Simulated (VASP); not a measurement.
# Ni3Se2: melt and quench, part 7 of 10

Aim: melt Ni3Se2, cool it fast and look at the structure left behind. The start is a cell from a database of measured crystal structures.

VASP 6.6.1, plane waves and PAW; the level of theory is named at each step.

So far. Step 2 (Relax the host): The run ended after 16 ionic steps, 0.081 eV below its first step, once forces and stress met EDIFFG = -0.02. Step 3 (Relax the host again, on a new basis): The start already met the threshold, so nothing moved.

The database entry behind the starting cell has ideal inner coordinates that were not refined, so it need not match the best structure at ambient conditions.

## 6. Molecular dynamics, ensemble nose, TEBEG 300

Level of this step: PBEsol, no spin polarisation; plane waves and PAW (Se, Ni) (VASP).

Contents of INCAR:

```
SYSTEM = Ni3Se2
PREC = Normal
ENCUT = 230
EDIFF = 1E-04
NELM = 120
ISMEAR = -1
SIGMA = 0.0259
LREAL = Auto
ALGO = VeryFast
GGA = PS
LWAVE = .FALSE.
LCHARG = .FALSE.
NCORE = 4
IBRION = 0
NSW = 72
POTIM = 2
TEBEG = 300
TEEND = 300
ISYM = 0
ISIF = 2
NELMIN = 4
MAXMIX = 40
NBLOCK = 1
RANDOM_SEED = 574564 0 0
NWRITE = 1
MDALGO = 2
SMASS = 1
```

Contents of POSCAR:

```
Ni3Se2
   1.00000000000000
     6.0950970519999998    3.5190059237000000    4.8604972879000004
    -6.0950970519999998    3.5190059237000000    4.8604972879000004
     0.0000000000000000   -7.0380118474000000    4.8604972879000004
  Se              Ni
    16    24
Direct
     0.3142847431678379    0.3224584233188070    0.3706696252806017
     0.3254919577662020    0.3115952043675414    0.7856683174399098
     0.2579353317719306    0.9454022978906357    0.3580852933172008
     0.4522660527102339    0.9493772785923678    0.8640847902535274
     0.9454795988266940    0.4646440841731410    0.4175931612976501
     0.8204753528068920    0.3868447700774159   -0.0467060886682822
     0.8719299068069685    0.8124177956930303    0.4810649706272791
     0.8152339469231218    0.7491046561784337    0.8657991883972110
     0.0298844187099373    0.9843442778445578    0.0374077312669583
     0.0264262025018852    0.1255452003396530    0.6314242434659764
     0.1258756020595286    0.6239915457308943    0.1661488087331744
     0.1324763345416151    0.6908002255267927    0.6361903015940554
     0.5738454670077955    0.0968831243532005    0.2003155825727110
     0.6539213211592059    0.1673202288125395    0.5635328720545875
     0.4933039087047040    0.6064565103317408   -0.0405104241439771
     0.5919233223677243    0.6127352828505466    0.4157068514812270
     0.2345908572981045    0.4395573412094421   -0.0036978243158058
     0.3383723184466664    0.5861961513026555    0.5138110073537558
    -0.0715270849107648    0.9649624587395285    0.2809273232533547
     0.1851380171415614   -0.0660551978966766    0.7454820943623170
     0.7374629495622139    0.4547912342649114    0.2809609425220326
     0.5058753775582613    0.3715379925458490    0.5417490445929222
     0.6435530690109965    0.8716943225740484    0.3443082096257003
     0.3560341371574519    0.6884523205016779    0.7742265761888540
     0.3710803585463197    0.1593645201485301   -0.0124094354695088
     0.3020333893425493    0.1310937906302382    0.5785445937058584
     0.2640111690927754    0.8592344495737879    0.0331285864938287
     0.5102780099897596    0.9418377168214929    0.5730675954255549
     0.8180703967790184    0.1746484104305532    0.1234107839426104
     0.8637913757627784    0.3728144551647734    0.6529660237164652
     0.7396243839166725    0.9320757949690769    0.0647911456898961
     0.6886058023421836    0.5889178251369562    0.6716771037121141
     0.1752957063889249    0.1711092055203600    0.2032103008542070
     0.0153090007054223    0.2073379567987764    0.8704029679279355
     0.3807827680859815    0.5810433176693270    0.2256392661516322
     0.0749985650879401    0.6485245358033247    0.8971954162114556
     0.8645305411150374    0.2187322280553939    0.3878817641323746
     0.7909972731858435    0.9735743568653645    0.7052257122253743
     0.8426892013811365    0.6875362662676545    0.1602121568788701
     0.5851930825929174    0.3521525845584945    0.8424851389251405

 -0.33551963E-02 -0.42572117E-02 -0.15133462E-02
  0.17266382E-03  0.18606646E-02  0.29470727E-02
  0.27481685E-02  0.41036928E-02 -0.81097606E-03
  0.26397575E-03  0.59286604E-03 -0.15148292E-02
 -0.30917961E-02  0.21151928E-02 -0.31238800E-02
  0.12475862E-02 -0.19284237E-02  0.11829229E-02
 -0.46730566E-02  0.35314535E-02 -0.79407282E-02
 -0.20762387E-02  0.30707993E-03 -0.30297024E-02
  0.11173262E-02  0.33770195E-02 -0.43306151E-03
  0.43018637E-02 -0.87510146E-03  0.12793419E-02
 -0.89381719E-03 -0.38435811E-03  0.21291308E-02
  0.29197890E-02 -0.13449896E-02  0.28598535E-02
 -0.59045483E-02  0.10611114E-02 -0.24237729E-02
  0.16294043E-02  0.20012468E-02 -0.86382834E-03
  0.11303633E-03  0.17044518E-03  0.42496181E-02
 -0.16111549E-02 -0.22403762E-02  0.63708428E-02
  0.27101700E-02  0.61461090E-02 -0.95931106E-03
 -0.49607104E-02 -0.31807481E-03 -0.15300517E-02
 -0.17908780E-03 -0.13343235E-02  0.36590194E-03
  0.32059755E-03  0.34133195E-03  0.58598042E-02
  0.69525927E-02 -0.44841983E-02 -0.14320980E-02
  0.22123254E-02 -0.51178291E-03  0.19896792E-02
  0.64326743E-02  0.33164984E-02 -0.78184284E-03
  0.28840457E-02  0.77997297E-03  0.83356261E-03
 -0.48835370E-02 -0.56628023E-02 -0.80256592E-03
 -0.42648506E-03 -0.73536040E-02  0.33225087E-03
  0.29035519E-02 -0.33213370E-02  0.18834957E-02
  0.48477205E-02 -0.44805854E-02 -0.16330378E-02
 -0.50994720E-02  0.64029423E-02 -0.26736134E-02
 -0.90668041E-02  0.25411581E-02 -0.60930312E-02
 -0.34468298E-02  0.41137889E-02 -0.73144042E-02
 -0.15996234E-02 -0.20538161E-03 -0.33222152E-04
  0.50775356E-02 -0.48185433E-02 -0.46607251E-02
 -0.92807609E-03  0.40219078E-02 -0.13240332E-02
  0.27480248E-02  0.55410270E-02  0.47977381E-02
 -0.25683744E-02 -0.28865559E-02 -0.45835677E-02
 -0.31113652E-03 -0.19909299E-02  0.84411154E-03
 -0.37504498E-02  0.27273597E-02 -0.37431625E-02
  0.22045643E-02  0.38315581E-02  0.28114514E-02
  0.28131194E-03  0.27291927E-02 -0.85533640E-03

           1
   2.00000000000000
  0.10000000E+01  0.00000000E+00  0.00000000E+00  0.00000000E+00
  0.31312344E+00  0.32239807E+00  0.37126857E+00
  0.32610076E+00  0.31214735E+00  0.78572004E+00
  0.25866370E+00  0.94522890E+00  0.35719663E+00
  0.45215775E+00  0.94918235E+00  0.86376470E+00
  0.94474423E+00  0.46492323E+00  0.41676397E+00
  0.82065962E+00  0.38661967E+00  0.95382150E+00
  0.87040858E+00  0.81242985E+00  0.47930679E+00
  0.81450684E+00  0.74905883E+00  0.86532546E+00
  0.30328219E-01  0.98442145E+00  0.36708565E-01
  0.27224575E-01  0.12493199E+00  0.63176550E+00
  0.12598458E+00  0.62439382E+00  0.16651366E+00
  0.13322023E+00  0.69058604E+00  0.63683736E+00
  0.57264480E+00  0.97619929E-01  0.19978211E+00
  0.65425973E+00  0.16712398E+00  0.56303526E+00
  0.49392148E+00  0.60703699E+00  0.96004016E+00
  0.59232060E+00  0.61366123E+00  0.41700511E+00
  0.23548611E+00  0.43956330E+00  0.99500623E+00
  0.33731844E+00  0.58677005E+00  0.51366140E+00
  0.92836733E+00  0.96491564E+00  0.28123029E+00
  0.18602668E+00  0.93472827E+00  0.74622116E+00
  0.73798245E+00  0.45302936E+00  0.28161404E+00
  0.50646277E+00  0.37139945E+00  0.54211891E+00
  0.64481537E+00  0.87084585E+00  0.34357267E+00
  0.35669553E+00  0.68816736E+00  0.77419314E+00
  0.36963265E+00  0.15951926E+00  0.98855329E+00
  0.30131243E+00  0.13051277E+00  0.57998329E+00
  0.26443128E+00  0.85870181E+00  0.34016146E-01
  0.51042495E+00  0.94039396E+00  0.57369244E+00
  0.81747354E+00  0.17572486E+00  0.12183105E+00
  0.86170881E+00  0.37370700E+00  0.65164889E+00
  0.73844530E+00  0.93202773E+00  0.63008554E-01
  0.68831935E+00  0.58915626E+00  0.67171146E+00
  0.17503306E+00  0.16918046E+00  0.20348390E+00
  0.15356100E-01  0.20768959E+00  0.86945942E+00
  0.38241655E+00  0.58177538E+00  0.22524759E+00
  0.73675073E-01  0.64804381E+00  0.89711358E+00
  0.86440668E+00  0.21871047E+00  0.38837472E+00
  0.79012688E+00  0.97393461E+00  0.70419561E+00
  0.84379945E+00  0.68792313E+00  0.15987190E+00
  0.58538044E+00  0.35224763E+00  0.84185078E+00
  0.76272859E-03 -0.17489209E-02 -0.49019951E-03
 -0.14165275E-02 -0.12610126E-02  0.16124646E-02
 -0.18941143E-03  0.12786825E-02 -0.61828314E-03
  0.90006519E-03 -0.83807000E-03  0.73969236E-03
 -0.56402186E-03  0.77777689E-03  0.20961664E-04
  0.12094226E-02  0.87386586E-03  0.27155818E-02
 -0.19201108E-03 -0.25144838E-03  0.35985265E-03
  0.19905262E-02 -0.17995554E-02 -0.26828959E-03
 -0.46512485E-03  0.11906675E-02  0.19877884E-02
 -0.38401752E-03 -0.20013392E-03  0.21297761E-02
  0.18798996E-02 -0.80094657E-03  0.13845236E-02
 -0.13783871E-02 -0.65017004E-03 -0.24552471E-04
 -0.45878316E-03 -0.14209259E-03  0.17840465E-02
  0.12364609E-03 -0.61378228E-03  0.58652067E-03
 -0.10236986E-02 -0.20472362E-02 -0.63625535E-03
 -0.17846282E-02 -0.78855511E-03 -0.11251554E-02
  0.27842132E-02 -0.14946132E-02  0.25799638E-03
 -0.21217769E-02  0.63058987E-03 -0.29589967E-02
 -0.19003933E-02  0.61419761E-03  0.41561061E-03
  0.25780972E-02  0.19769707E-02  0.22796422E-02
 -0.27151611E-03  0.70904323E-03 -0.24214429E-02
  0.11528573E-02 -0.16847335E-03 -0.10036124E-02
  0.17692044E-02  0.83486702E-03  0.17076676E-02
  0.15567885E-02 -0.23330119E-03 -0.13137272E-02
  0.81915412E-03 -0.32448559E-04 -0.12900095E-02
 -0.13963960E-02 -0.10637131E-02 -0.12317255E-02
 -0.12300819E-02  0.44997175E-03 -0.88878491E-03
  0.53261932E-03  0.31296755E-03 -0.31491245E-02
  0.20752818E-02  0.12397309E-02  0.72081641E-04
  0.91024456E-03  0.14817990E-02  0.38027305E-03
 -0.20941822E-02  0.43177806E-03 -0.13302395E-02
 -0.36821020E-03  0.21458403E-02  0.11719081E-02
  0.11727564E-02 -0.19338496E-02 -0.20289277E-02
 -0.16348529E-05  0.93901367E-03  0.11372592E-02
 -0.46095942E-03 -0.30838009E-04 -0.15205249E-02
  0.39843015E-04 -0.14977030E-02 -0.12018755E-02
 -0.94358363E-03  0.28276260E-02 -0.83600405E-03
  0.39074006E-03 -0.15249921E-03 -0.21819880E-02
 -0.33600978E-02  0.14090264E-02  0.30092742E-03
 -0.30061276E-03  0.49795646E-04  0.19666718E-02
  0.00000000E+00  0.00000000E+00  0.00000000E+00
  0.00000000E+00  0.00000000E+00  0.00000000E+00
  0.00000000E+00  0.00000000E+00  0.00000000E+00
  0.00000000E+00  0.00000000E+00  0.00000000E+00
  0.00000000E+00  0.00000000E+00  0.00000000E+00
  0.00000000E+00  0.00000000E+00  0.00000000E+00
  0.00000000E+00  0.00000000E+00  0.00000000E+00
  0.00000000E+00  0.00000000E+00  0.00000000E+00
  0.00000000E+00  0.00000000E+00  0.00000000E+00
  0.00000000E+00  0.00000000E+00  0.00000000E+00
  0.00000000E+00  0.00000000E+00  0.00000000E+00
  0.00000000E+00  0.00000000E+00  0.00000000E+00
  0.00000000E+00  0.00000000E+00  0.00000000E+00
  0.00000000E+00  0.00000000E+00  0.00000000E+00
  0.00000000E+00  0.00000000E+00  0.00000000E+00
  0.00000000E+00  0.00000000E+00  0.00000000E+00
  0.00000000E+00  0.00000000E+00  0.00000000E+00
  0.00000000E+00  0.00000000E+00  0.00000000E+00
  0.00000000E+00  0.00000000E+00  0.00000000E+00
  0.00000000E+00  0.00000000E+00  0.00000000E+00
  0.00000000E+00  0.00000000E+00  0.00000000E+00
  0.00000000E+00  0.00000000E+00  0.00000000E+00
  0.00000000E+00  0.00000000E+00  0.00000000E+00
  0.00000000E+00  0.00000000E+00  0.00000000E+00
  0.00000000E+00  0.00000000E+00  0.00000000E+00
  0.00000000E+00  0.00000000E+00  0.00000000E+00
  0.00000000E+00  0.00000000E+00  0.00000000E+00
  0.00000000E+00  0.00000000E+00  0.00000000E+00
  0.00000000E+00  0.00000000E+00  0.00000000E+00
  0.00000000E+00  0.00000000E+00  0.00000000E+00
  0.00000000E+00  0.00000000E+00  0.00000000E+00
  0.00000000E+00  0.00000000E+00  0.00000000E+00
  0.00000000E+00  0.00000000E+00  0.00000000E+00
  0.00000000E+00  0.00000000E+00  0.00000000E+00
  0.00000000E+00  0.00000000E+00  0.00000000E+00
  0.00000000E+00  0.00000000E+00  0.00000000E+00
  0.00000000E+00  0.00000000E+00  0.00000000E+00
  0.00000000E+00  0.00000000E+00  0.00000000E+00
  0.00000000E+00  0.00000000E+00  0.00000000E+00
  0.00000000E+00  0.00000000E+00  0.00000000E+00
```

Contents of KPOINTS:

```
Automatic mesh
0
Gamma
2 2 2
0 0 0
```

The projector-augmented-wave data sets are Se and Ni (PBE family, release 64).

On the command line:

```console
mpirun -np 4 vasp_std
```

The program printed:

```text
[banner, memory and clock lines left out]
running    4 mpi-ranks, on    1 nodes
[...]
[... a notice as in an earlier step ...]

 LDA part: xc-table for (Slater+PW92), standard interpolation
|                                                                             |
|           W    W    AA    RRRRR   N    N  II  N    N   GGGG   !!!           |
|           W    W   A  A   R    R  NN   N  II  NN   N  G    G  !!!           |
|           W    W  A    A  R    R  N N  N  II  N N  N  G       !!!           |
|           W WW W  AAAAAA  RRRRR   N  N N  II  N  N N  G  GGG   !            |
|           WW  WW  A    A  R   R   N   NN  II  N   NN  G    G                |
|           W    W  A    A  R    R  N    N  II  N    N   GGGG   !!!           |
|                                                                             |
|     The initial velocities result in a center-of-mass drift but there       |
|     must be no drift. The drift will be removed!                            |
|                                                                             |

[...]
31 T=   266. E= -.19513042E+03 F= -.20443418E+03 E0= -.20438888E+03  EK= 0.13386E+01 SP= 0.60E+01 SK= 0.20E+01
     37 T=   201. E= -.19513038E+03 F= -.20473107E+03 E0= -.20468415E+03  EK= 0.10123E+01 SP= 0.68E+01 SK= 0.18E+01
     43 T=   170. E= -.19513059E+03 F= -.20503621E+03 E0= -.20498902E+03  EK= 0.85623E+00 SP= 0.76E+01 SK= 0.15E+01
     49 T=   160. E= -.19513073E+03 F= -.20535847E+03 E0= -.20531211E+03  EK= 0.80603E+00 SP= 0.82E+01 SK= 0.12E+01
     55 T=   156. E= -.19513076E+03 F= -.20565392E+03 E0= -.20560910E+03  EK= 0.78563E+00 SP= 0.88E+01 SK= 0.90E+00
     61 T=   153. E= -.19513081E+03 F= -.20590614E+03 E0= -.20586311E+03  EK= 0.77194E+00 SP= 0.94E+01 SK= 0.65E+00
     67 T=   156. E= -.19513080E+03 F= -.20614366E+03 E0= -.20610258E+03  EK= 0.78771E+00 SP= 0.98E+01 SK= 0.44E+00
     71 T=   163. E= -.19513081E+03 F= -.20630563E+03 E0= -.20626588E+03  EK= 0.82138E+00 SP= 0.10E+02 SK= 0.32E+00
     72 T=   165. E= -.19513083E+03 F= -.20634668E+03 E0= -.20630723E+03  EK= 0.83242E+00 SP= 0.10E+02 SK= 0.30E+00
Information: wavefunction orthogonal band  200  0.8858
Information: wavefunction orthogonal band  196  0.8983
Information: wavefunction orthogonal band  201  0.8887
Information: wavefunction orthogonal band  193  0.8990
[...]
prediction of wavefunctions
 wavefunctions rotated
```

Run time: 14 min. Hardware: 4 MPI ranks of AMD EPYC 9R14 (Zen 4), shared host; peak memory 0.85 GiB; 56 min of CPU time.

Parts of OUTCAR (step 6):

```text
  Total      -72.3427390    -70.1557052    -73.2924369     -0.1493410      1.8837683     -1.5736059
  in kB     -185.2989471   -179.6970711   -187.7315067     -0.3825227      4.8250909     -4.0306398
  external PRESSURE =    -184.2425083 kB  Pullay stress =       0.0000000 kB

 POSITION                                       TOTAL-FORCE (eV/Angst)
 -----------------------------------------------------------------------------------
     -0.41225     -0.50797      4.93061        -0.271629      0.342241      0.288373
      0.21380     -3.23107      6.98387         0.206011      0.420223     -0.426715
     -3.90910      1.74689      7.68485         0.281872      0.118422      0.129406
     -2.88035     -1.07671     11.06691         0.285134      0.021338     -0.419232
      2.82129      1.88334      8.71898         0.032911     -0.125531      0.296784
      2.74732     -2.32278     10.78723        -0.144945      0.113653     -0.186060
      0.22934      2.74820     10.41402         0.205325     -0.238032     -0.061546
      0.34585     -0.51387     11.72326        -0.098090      0.051555     -0.180975
      0.17120     -0.01752      0.37016         0.130661      0.629321      0.538677
     -0.54665     -4.03471      3.80530        -0.140567      0.152331     -0.002872
     -3.00746      1.61523      4.52895        -0.369849      0.403049      0.047993
     -3.44223     -1.71660      7.38570        -0.497123     -0.143120     -0.127159
      2.82307      1.24808      4.20898         0.137025      0.272223      0.316655
      3.05604     -1.09068      6.54572        -0.068574      0.129522     -0.081634
[...]
-----------------------------------------------------------------------------------
    total drift:                                0.098104      0.096911     -0.086139

  FREE ENERGIE OF THE ION-ELECTRON SYSTEM (eV)
  ---------------------------------------------------
  free  energy   TOTEN  =      -206.3466767268 eV

  energy  without entropy=     -206.2677844859  energy(sigma->0) =     -206.30723061

[... 2 parts as in an earlier step ...]

[... 1 further part left out ...]
[key lines of the parts left out:]
E-fermi :   6.5113
```

Rows from the run:

```
time (fs)  T (K)  potential (meV/atom)  conserved (meV/atom)
      2.0    902                   0.0                  0.00
     12.0    872                  -5.4                  0.02
     20.0    747                  -7.4                  0.08
     30.0    578                 -12.7                  0.12
     40.0    458                 -23.2                  0.12
     50.0    363                 -33.9                  0.13
     58.0    295                 -40.5                  0.13
     68.0    229                 -47.0                  0.14
     78.0    187                 -53.1                  0.14
     88.0    167                 -59.6                  0.13
     96.0    161                 -65.0                  0.13
    106.0    157                 -71.4                  0.13
    116.0    154                 -77.0                  0.13
    126.0    153                 -82.0                  0.13
    134.0    156                 -86.0                  0.13
    144.0    165                 -91.0                  0.13
```

Mean square displacement at the end: Se 0.070 Å², Ni 0.12 Å².

Positions (Å) and forces (eV/Å) at 144.0 fs:

```xyz
40
Lattice="6.095 3.519 4.860 -6.095 3.519 4.860 0.000 -7.038 4.860" Properties=species:S:1:pos:R:3:forces:R:3 pbc="T T T"
Se   -0.412   -0.508    4.931   -0.272    0.342    0.288
Se    0.214   -3.231    6.984    0.206    0.420   -0.427
Se   -3.909    1.747    7.685    0.282    0.118    0.129
Se   -2.880   -1.077   11.067    0.285    0.021   -0.419
Se    2.821    1.883    8.719    0.033   -0.126    0.297
Se    2.747   -2.323   10.787   -0.145    0.114   -0.186
Se    0.229    2.748   10.414    0.205   -0.238   -0.062
Se    0.346   -0.514   11.723   -0.098    0.052   -0.181
Se    0.171   -0.018    0.370    0.131    0.629    0.539
Se   -0.547   -4.035    3.805   -0.141    0.152   -0.003
Se   -3.007    1.615    4.529   -0.370    0.403    0.048
Se   -3.442   -1.717    7.386   -0.497   -0.143   -0.127
Se    2.823    1.248    4.209    0.137    0.272    0.317
Se    3.056   -1.091    6.546   -0.069    0.130   -0.082
Se   -0.347   -3.161   10.138   -0.182   -0.224    0.309
Se   -0.299    1.258    7.927   -0.116   -0.073   -0.501
Ni   -1.159   -4.387    8.308   -0.266   -0.312   -0.114
Ni   -1.755   -0.361    6.904    0.523    0.458    0.366
Ni   -0.157    4.861   10.419   -0.256    0.207   -0.102
Ni   -4.609   -1.524    9.398   -0.018    0.290    0.197
Ni    1.744    2.025    6.794   -0.254    0.008   -0.383
Ni    0.781   -0.854    6.941    0.052   -0.111    0.047
Ni   -1.342    3.169    8.776   -0.246   -0.004    0.085
Ni   -1.975   -1.875    9.090   -0.236   -0.264    0.190
Ni    1.219   -5.226    7.173    0.000   -0.405    0.063
Ni    1.035   -2.370    4.759   -0.183   -0.217   -0.064
Ni   -3.531    3.552    5.855   -0.102   -0.244   -0.011
Ni   -2.414    0.822    9.587   -0.105   -0.039   -0.078
Ni    3.958    2.836    5.517   -0.026   -0.115    0.062
Ni    2.732   -0.435    8.805    0.140   -0.128   -0.176
Ni   -1.382    5.589    7.993    0.158    0.041    0.526
Ni    0.021   -0.501    9.385    0.183    0.050   -0.044
Ni    0.106   -0.509    2.691    0.288   -0.275   -0.281
Ni   -1.170   -5.215    5.716    0.335   -0.013    0.551
Ni   -1.054    1.759    5.786    0.406   -0.490   -0.027
Ni   -3.574   -3.976    7.664    0.104   -0.064   -0.114
Ni    4.231    1.018    7.219    0.079   -0.285    0.027
Ni   -1.009    1.350   11.810   -0.051    0.083   -0.137
Ni    1.052    4.517    8.260   -0.031    0.006   -0.331
Ni    1.411   -2.507    8.880    0.212    0.072   -0.277
```

Second half of the stage. Table of pair distribution g(r) by r; read off at these points:

```
r (Å)  Ni-Ni  Ni-Se  Se-Se
 0.04      0      0      0
 0.21      0      0      0
 0.39      0      0      0
 0.56      0      0      0
 0.64      0      0      0
 0.81      0      0      0
 0.99      0      0      0
 1.16      0      0      0
 1.33      0      0      0
 1.50      0      0      0
 1.67      0      0      0
 1.84      0      0      0
 1.93      0      0      0
 2.10      0  0.105      0
 2.27      0   5.50      0
 2.44   1.91   3.31      0
 2.53   3.08   1.89      0
 2.61   2.72  0.873      0
 2.79   1.33  0.455      0
 2.96   1.50  0.797  0.519
 3.04   1.23  0.213  0.177
 3.21  0.938  0.809   2.40
 3.39  0.694   1.07   2.58
 3.56  0.739   1.08   2.28
 3.73  0.765  0.994   1.03
 3.90  0.773  0.351   1.22
 4.07   1.00   0.76   1.31
 4.16   1.02  0.936   0.08
 4.33   1.09   1.05   1.51
 4.50  0.777   1.48  0.871
 4.67   1.05  0.907   1.06
 4.76   1.34   1.44  0.468
 4.84  0.845  0.819  0.795
 5.01   1.38   1.35  0.391
 5.19  0.929  0.936  0.853
 5.36   1.32  0.782  0.808
 5.44  0.957   1.13   1.14
 5.61  0.963   1.12  0.784
 5.79   1.35   1.09   1.06
 5.96  0.567  0.771  0.621
```

Beyond half the shortest lattice vector, 4.3 Å, g(r) counts periodic images.

(Continued in part 8 of 10.)

[Lines on the potential files, build, host, timing and source positions are cut from VASP's logs without a mark.]

[Logs are printed without paths, hosts, clocks, repeated set-up lines and the standing remarks that a program may print on its own settings, such as how far it seeks lower states.]

[Hosts, paths, dates, database ids (printed as entryN), source tags and the programs' standing remarks are cut or masked in the printed files.]

[Runs that stopped without an error message from VASP are left out.]
